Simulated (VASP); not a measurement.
Set up this calculation in VASP 6.6.1, as the native input.

```yaml
Task: single point
Functional: PBE
Potentials_or_basis: VASP PAW PBE potentials, release 64 (Zr_sv, Pd, Se)
Cutoff: 520 eV
k_mesh: 4 × 4 × 6
Occupations: gaussian, width 0.15 eV
Spin: no spin polarisation
Further_INCAR_settings: PREC = Normal; LREAL = Auto; ALGO = Fast; EDIFF = 1e-05; NBANDS = 45
```

The structure of Zr3PdSe4 lies in POSCAR:

```
Zr3PdSe4
1.0
    7.1639380000      0.0000000000      0.0000000000
   -3.5819690000      6.2041530000      0.0000000000
    0.0000000000      0.0000000000      3.6531700000
Zr Pd Se
3 1 4
Direct
    0.0193760000      0.5096880000      0.0000000000
    0.4903120000      0.9806240000      0.0000000000
    0.4903120000      0.5096880000      0.0000000000
    0.0000000000      0.0000000000      0.0000000000
    0.1661410000      0.8338590000      0.5000000000
    0.1661410000      0.3322820000      0.5000000000
    0.6666670000      0.3333330000      0.5000000000
    0.6677180000      0.8338590000      0.5000000000
```

The cell was built by a generator and needn't be a form met in nature.

The input as run:

INCAR

```
  ALGO = Fast
  EDIFF = 1E-5
  ENCUT = 520
  GGA = PE
  ISIF = 2
  ISMEAR = 0
  LASPH = True
  LCHARG = False
  LREAL = Auto
  LWAVE = False
  NBANDS = 45
  NELM = 80
  PREC = Normal
  SIGMA = 0.15
```

KPOINTS

```
k-points
0
Gamma
  4 4 6
```

Potentials or basis: VASP PAW PBE potentials, release 64 (Zr_sv, Pd, Se).

Run with:

```console
$ cat potpaw_PBE.64/Zr_sv/POTCAR potpaw_PBE.64/Pd/POTCAR potpaw_PBE.64/Se/POTCAR > POTCAR
$ mpirun -np 1 vasp_std > vasp.out
```

Results of the run:

| Quantity | Value |
| --- | --- |
| Pressure | 0.0 GPa |
| Largest force | 0.024 eV/Å |
| Band gap on the k mesh | none (metal or under the smearing width) |

Run time: 100 s on 1 thread of AMD EPYC 7R13 Processor (Zen 3) (shared host), peak memory 0.19 GiB.

Follow-up:

The output of the VASP run above holds a warning:

```
You have a (more or less) 'small supercell' and for smaller cells
it is recommended to use the reciprocal-space projection scheme!
The real-space optimization is not efficient for small cells and it
is also less accurate ...
Therefore, set LREAL=.FALSE. in the INCAR file.
```

LREAL = Auto evaluates the projectors on a real-space grid. That approximation is meant to save time in large cells, and LREAL = .FALSE. avoids its error.

The run was repeated with this line in the INCAR, and nothing else changed:

```
LREAL = .FALSE.
```

The warning no longer appears.

|  | first run | second run |
| --- | --- | --- |
| largest force on an atom (eV/Å) | 0.024 | 0.019 |

Here the changes are small in absolute terms, which could only be known by checking.

Both runs used VASP 6.6.1, the later one in a build with local bug fixes. The second took 111 s on one core of an Intel Xeon Platinum 8259CL, on a shared host.
